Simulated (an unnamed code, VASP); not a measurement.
**Cross-check of Sb between VASP and the unnamed code**

Wanted: the spread between two codes on one cell, functional and k mesh. Of the first pair: The structure shown is the start of the unnamed-code relaxation below; VASP solves that cell, so the two are compared at the walk's first step.

Main program and level: unnamed code; plane waves, with VASP 6.6.1 beside it; LDA.

## (1) Set-up

The cell holds 2 atoms: 2 Sb. Its edges and angles: a = 4.120 Å, b = 4.120 Å, c = 27.080 Å, α = 90.0°, β = 90.0°, γ = 120.0°. Vacuum lies along c. The height across the vacuum is the one that the program set for its solve, not the one typed.

## (2) the unnamed code: relaxation, LDA

The unnamed code runs on its NC files.

The two programs are compared at the cell with which this relaxation starts, whose forces are those of its first step.

File input.yaml:

```yaml
crystal:
  lattice:
    - [4.12, 0.0, 0.0]
    - [-2.06, 3.56802, 0.0]
    - [0.0, 0.0, 14.6]
  atoms:
    - { symbol: Sb, position: [0.333333, 0.666667, 0.556164] }
    - { symbol: Sb, position: [0.666667, 0.333333, 0.443836] }
  periodic: [true, true, false]
kpoints:
  mp_grid: { grid: [6, 6, 1] }
hamiltonian:
  xc: lda
  pseudopotentials: { kind: nc, accuracy: standard }
scf:
  occupations: { method: gaussian, width: 0.02 }
output:
  forces: true
  stress: true
  eigenvalues: true
  write_density: true
  write_potential: true
  elf: true
  volumetric_format: npy
relax:
  adjacent_minimum: "off"
  f_tol: 0.003
  max_steps: 80
  cell: { stress_2d_tol: 0.02 }
```

Command:

```sh
> dft run input.yaml --threads 4 --pin off --max-ram 8192MiB --backend cpu --events-out ev --progress --plain --runs-dir out
```

Numbers of over 12 decimals in the logs are rounded to 6 here.

What it wrote:

```text
Warning: crystal.periodic: the lattice vector that does not repeat stood 0.000° off the slab's normal, 14.600 Å along it as the deck builds it. The run solves the slab on a vector along the normal, 27.080 Å long, with every atom where it was (on the deck's vector they left 12.96 Å outside them, and the widest stretch free of ions among them is 1.64 Å). A fractional position that the run reports is one of the run's ce [...]
Warning: the atoms were moved onto the symmetric positions of the space group found under crystal.symmetry.tolerance 1.0e-5 (fractional; no operation is sought that the atoms, as they stand in a round, miss by more than twice it, and no atom is moved by as much as it), and the run uses the moved positions. Before a round's move an operation carried an atom to 4.12e-6 Å from where it should land, the largest such dist [...]
[...]
SCF iter   3: F=—  HF=-4935.887346 eV  |F-HF|=—  |Δ(HF+E_count)|=   8.27e-5  Δρ=1.13e-4  dr2=3.28e-5  ethr=9.89e-7  ⟨swp⟩=3.0  Hψ=273  notcnv=0
SCF iter   4: F=—  HF=-4935.887058 eV  |F-HF|=—  |Δ(HF+E_count)|=   2.87e-4  Δρ=3.12e-5  dr2=2.01e-6  ethr=1.09e-7  ⟨swp⟩=3.4  Hψ=251  notcnv=0
SCF iter   5: F=-4935.887058 eV  HF=-4935.887058 eV  |F-HF|=1.07e-8  |Δ(HF+E_count)|=   6.75e-8  Δρ=4.91e-6  dr2=5.16e-8  ethr=6.67e-10  ⟨swp⟩=23.3  Hψ=1735  notcnv=0
SCF 4 converged in 5 iterations: F = -4935.887058 eV  dr2 = 5.16e-8
relax step   4: F+E_penalty+E_count = -4935.88705818 eV  Δ(F+E_penalty+E_count) = -7.714e-3 eV  max|allowed force component| = 1.867e-1 eV/Å  Δτ_max = 0.0212 Å  P = -0.051 N/m  Ω = 377.043 Å³  energy of the carried Pulay correction = +2.704e-4 eV  fix = [c, alpha, beta]  reactions: c -0.000 N/m  (5 SCF iters, dr2 threshold 2.00e-7 eV, accepted)
[...]
relax step   5: F+E_penalty+E_count = -4935.88907895 eV  Δ(F+E_penalty+E_count) = -2.021e-3 eV  max|allowed force component| = 4.373e-3 eV/Å  Δτ_max = 0.0111 Å  P = +0.007 N/m  Ω = 378.676 Å³  energy of the carried Pulay correction = +2.489e-4 eV  fix = [c, alpha, beta]  reactions: c +0.000 N/m  (5 SCF iters, dr2 threshold 2.00e-7 eV, accepted)
[...]
relax step   6: F+E_penalty+E_count = -4935.88907337 eV  Δ(F+E_penalty+E_count) = +5.578e-6 eV  max|allowed force component| = 2.262e-3 eV/Å  Δτ_max = 0.0007 Å  P = -0.011 N/m  Ω = 379.082 Å³  energy of the carried Pulay correction = +2.436e-4 eV  fix = [c, alpha, beta]  reactions: c -0.000 N/m  (5 SCF iters, dr2 threshold 1.20e-9 eV, accepted)
[...]
relax step   7: F+E_penalty+E_count = -4935.88896632 eV  Δ(F+E_penalty+E_count) = +1.071e-4 eV  max|allowed force component| = 2.277e-3 eV/Å  Δτ_max = 0.0000 Å  P = -0.016 N/m  Ω = 379.082 Å³  fix = [c, alpha, beta]  reactions: c -0.000 N/m  stress off target by 1.57e-2 N/m on what of the cell is left free  SCF on the basis re-selected at this cell (its energy is not comparable with the rows above)  (7 SCF iters)
basis re-selected at this cell: Δ(F+E_penalty+E_count) = +1.071e-4 eV, ΔP = -0.005 N/m vs the last step (what re-selecting the basis moved, of the pressure what is left beyond the Pulay correction that the steps carried, after the strain that the cell walked since its last selection, with what the two solves' SCF thresholds leave and, on support functions, any second-order correction that the steps lacked; it is no measure of the basis error at this ecutwfc). The dense FFT grid was sized anew with the basis: this SCF ran on 45×45×300 points, the steps before it on 48×48×300, so part of this shift can come from that change (see relax.cell in the input reference). [rest of the remark cut]
SCF converged after 7 iterations
Free energy (F): -4935.888966 eV
Harris-Foulkes:  -4935.888966 eV  (|F-HF|=2.55e-11)
Internal energy: -4935.888966 eV  (E = F + TS)
E sigma→0 (E₀):  -4935.888966 eV
Fermi energy:    -4.403104 eV
--- Per-component energies (eV) ---
  E_band       = -765.085377
  E_kinetic    = 2890.572443
  E_local      = -36931.322890  (includes V_loc(G=0)·N_el)
  E_nonlocal   = -1035.943586
  E_hartree    = 17532.367001
  E_xc         = -1214.894741
  E_vxc        = -753.125359  (∫ρ·V_xc dr)
  E_ewald      = 13823.332807
  E_smearing   = -0.000000  (= −TS)
  E_closure    = 0.000000  (closes the sum)
  Σ components = -4935.888966   (vs F -4935.888966, Δ=0.00e0)
--- Forces (eV/Å), atoms counted from 1 ---
  atom   1  Sb     0.00000000     0.00000000     0.00227656
  atom   2  Sb     0.00000000    -0.00000000    -0.00227656
  max |Σ_I F_I| component: 4.63e-17 eV/Å
--- 2D stress c σ (N/m, compression-positive) ---
       -0.015743      -0.000000       0.000000
       -0.000000      -0.015743       0.000000
        0.000000       0.000000      -0.000000
  P = ½ c Tr σ = -0.0157 N/m
--- Band table (eV; the first three rows and the last of 7) ---
  k-point 0: bands = ["-33.5840", "-33.5840", "-33.4918", "-33.4918", "-33.4530", "-33.3631", "-33.3631", "-33.3288", "-33.2706", "-33.2706", "-16.7795", "-11.4977", "-5.7804", "-4.9681", "-4.9681", "-3.3309", "-2.1117", "-2.1117", "-0.6207"]
  k-point 1: bands = ["-33.5816", "-33.5671", "-33.4905", "-33.4814", "-33.4470", "-33.3703", "-33.3645", "-33.3328", "-33.2905", "-33.2716", "-16.4632", "-11.4844", "-6.9374", "-5.6449", "-5.5693", "-3.2276", "-1.5947 (-1.5947°)", "-1.5725", "-0.2591"]
  k-point 2: bands = ["-33.5766", "-33.5245", "-33.4867", "-33.4544", "-33.4277", "-33.3907", "-33.3742", "-33.3504", "-33.3309", "-33.2738", "-15.5693", "-12.0375", "-8.2775", "-6.3558", "-5.9136", "-3.8378", "-1.9599", "-1.3196", "0.4635"]
  k-point 6: bands = ["-33.5733", "-33.4590", "-33.4554", "-33.4554", "-33.4238", "-33.4238", "-33.3907", "-33.3616", "-33.3616", "-33.2799", "-13.7344", "-13.7344", "-8.8256", "-6.9333", "-6.9333", "-3.6772", "-1.3967", "-1.3967", "1.5975"]
  ° read free of the cell's end (the report's vacuum.weakly_bound_levels)
--- Relaxed structure (6 steps of the walk, 5 accepted, 1 SCFs on fresh bases) ---
  F+E_penalty+E_count = -4935.88896632 eV   max|allowed force component| = 2.277e-3 eV/Å   (the final SCF, on the basis selected at the relaxed cell)
  cell:  # Å, volume = 379.0824 Å³
    - [4.020475, 0.0, 0]
    - [-2.010237, 3.481833, 0]
    - [0, 0, 27.0799776]
  atoms:
    - { symbol: Sb, position: [0.333333, 0.666667, 0.299471] }
    - { symbol: Sb, position: [0.666667, 0.333333, 0.239673] }
```

Run time: 25 s. Hardware: 4 threads of Arm Neoverse V2, shared host; peak memory 1.3 GiB.

In the SCF lines HF is the Harris–Foulkes energy and dr2 the Hartree energy of the density residual, in eV; the loop may stop once dr2 is under the threshold and the program's other checks hold. Hψ counts applications of the Hamiltonian.

## (3) VASP: single point, LDA, start cell, pair 1

The same cell, functional (in two slightly different forms), mesh and smearing now go to VASP, with its own data sets.

Lines of VASP's logs that name or quote its potential files are left out.

File INCAR:

```
SYSTEM = Sb
PREC = Accurate
ENCUT = 400
EDIFF = 1E-06
NELM = 120
ISMEAR = 0
SIGMA = 0.02
LREAL = .FALSE.
ALGO = Normal
GGA = CA
NBANDS = 11
LORBIT = 11
LWAVE = .FALSE.
LCHARG = .FALSE.
ISIF = 2
LDIPOL = .TRUE.
IDIPOL = 3
DIPOL = 0.5 0.5 0.27
LVHAR = .TRUE.
LASPH = .TRUE.
GGA_COMPAT = .FALSE.
EFERMI = MIDGAP
NELMDL = -8
KPAR = 2
```

File POSCAR:

```
Sb
1.0
    4.1199970000      0.0000000000      0.0000000000
   -2.0599990000      3.5680220000      0.0000000000
    0.0000000000      0.0000000000     27.0799780000
Sb
2
Direct
    0.3333335077      0.6666668535      0.2998523115
    0.6666668752      0.3333334268      0.2392914056
```

File KPOINTS:

```
Automatic mesh
0
Gamma
6 6 1
0 0 0
```

The projector-augmented-wave data sets are Sb (LDA family, release 64).

Command:

```sh
> mpirun -np 2 vasp_std
```

What it wrote:

```text
[banner, memory and clock lines left out]
running    2 mpi-ranks, on    1 nodes
 distrk:  each k-point on    1 cores,    2 groups
 distr:  one band on    1 cores,    1 groups

 POSCAR found type information on POSCAR Sb
 POSCAR found :  1 types and       2 ions
 LDA part: xc-table for (Slater(with rela. corr.)+CA(PZ))
 , standard interpolation
 POSCAR, INCAR and KPOINTS ok, starting setup
 FFT: planning ... GRIDC
 FFT: planning ... GRID_SOFT
 FFT: planning ... GRID
 WAVECAR not read
 entering main loop
       N       E                     dE             d eps       ncg     rms          rms(c)
DAV:   1     0.540115485684E+02    0.54012E+02   -0.22690E+03   154   0.453E+02
DAV:   2    -0.409851281822E+01   -0.58110E+02   -0.52862E+02   245   0.883E+01
DAV:   3    -0.904471018258E+01   -0.49462E+01   -0.49397E+01   227   0.331E+01
DAV:   4    -0.914744422123E+01   -0.10273E+00   -0.10273E+00   193   0.582E+00
DAV:   5    -0.915186785736E+01   -0.44236E-02   -0.44236E-02   199   0.140E+00
DAV:   6    -0.915199826089E+01   -0.13040E-03   -0.13040E-03   222   0.204E-01
DAV:   7    -0.915200042072E+01   -0.21598E-05   -0.21598E-05   210   0.233E-02
DAV:   8    -0.915200049159E+01   -0.70865E-07   -0.70830E-07   179   0.365E-03    0.303E+00
DAV:   9    -0.910248854590E+01    0.49512E-01   -0.19599E-02   169   0.622E-01    0.183E+00
DAV:  10    -0.907363793546E+01    0.28851E-01   -0.43977E-02   172   0.949E-01    0.956E-02
DAV:  11    -0.907362488624E+01    0.13049E-04   -0.15865E-03   175   0.228E-01    0.316E-02
DAV:  12    -0.907369719658E+01   -0.72310E-04   -0.15583E-04   210   0.681E-02    0.170E-02
DAV:  13    -0.907386915602E+01   -0.17196E-03   -0.60355E-05   163   0.291E-02    0.995E-03
DAV:  14    -0.907403147616E+01   -0.16232E-03   -0.65357E-05   169   0.264E-02    0.781E-03
DAV:  15    -0.907419227872E+01   -0.16080E-03   -0.27464E-05   172   0.158E-02    0.319E-03
DAV:  16    -0.907424921498E+01   -0.56936E-04   -0.27719E-06   191   0.534E-03    0.158E-03
DAV:  17    -0.907430202762E+01   -0.52813E-04   -0.38877E-06   185   0.517E-03    0.883E-04
DAV:  18    -0.907432351239E+01   -0.21485E-04   -0.10835E-06   191   0.244E-03    0.576E-04
DAV:  19    -0.907433275406E+01   -0.92417E-05   -0.32784E-07   187   0.149E-03    0.302E-04
DAV:  20    -0.907433785101E+01   -0.50970E-05   -0.11168E-07   174   0.854E-04    0.122E-04
DAV:  21    -0.907434020237E+01   -0.23514E-05   -0.61619E-08   147   0.529E-04    0.914E-05
DAV:  22    -0.907434100028E+01   -0.79792E-06   -0.16541E-08   143   0.270E-04
   1 F= -.90743410E+01 E0= -.90743410E+01  d E =0.000000E+00
```

(Continued in part 2 of 2.)

[Lines on the potential files, build, host, timing and source positions are cut from VASP's logs without a mark.]

[Logs are printed without paths, hosts, clocks, repeated set-up lines and the standing remarks that a program may print on its own settings, such as how far it seeks lower states.]

[Hosts, paths, dates, database ids (printed as entryN), source tags and the programs' standing remarks are cut or masked in the printed files.]
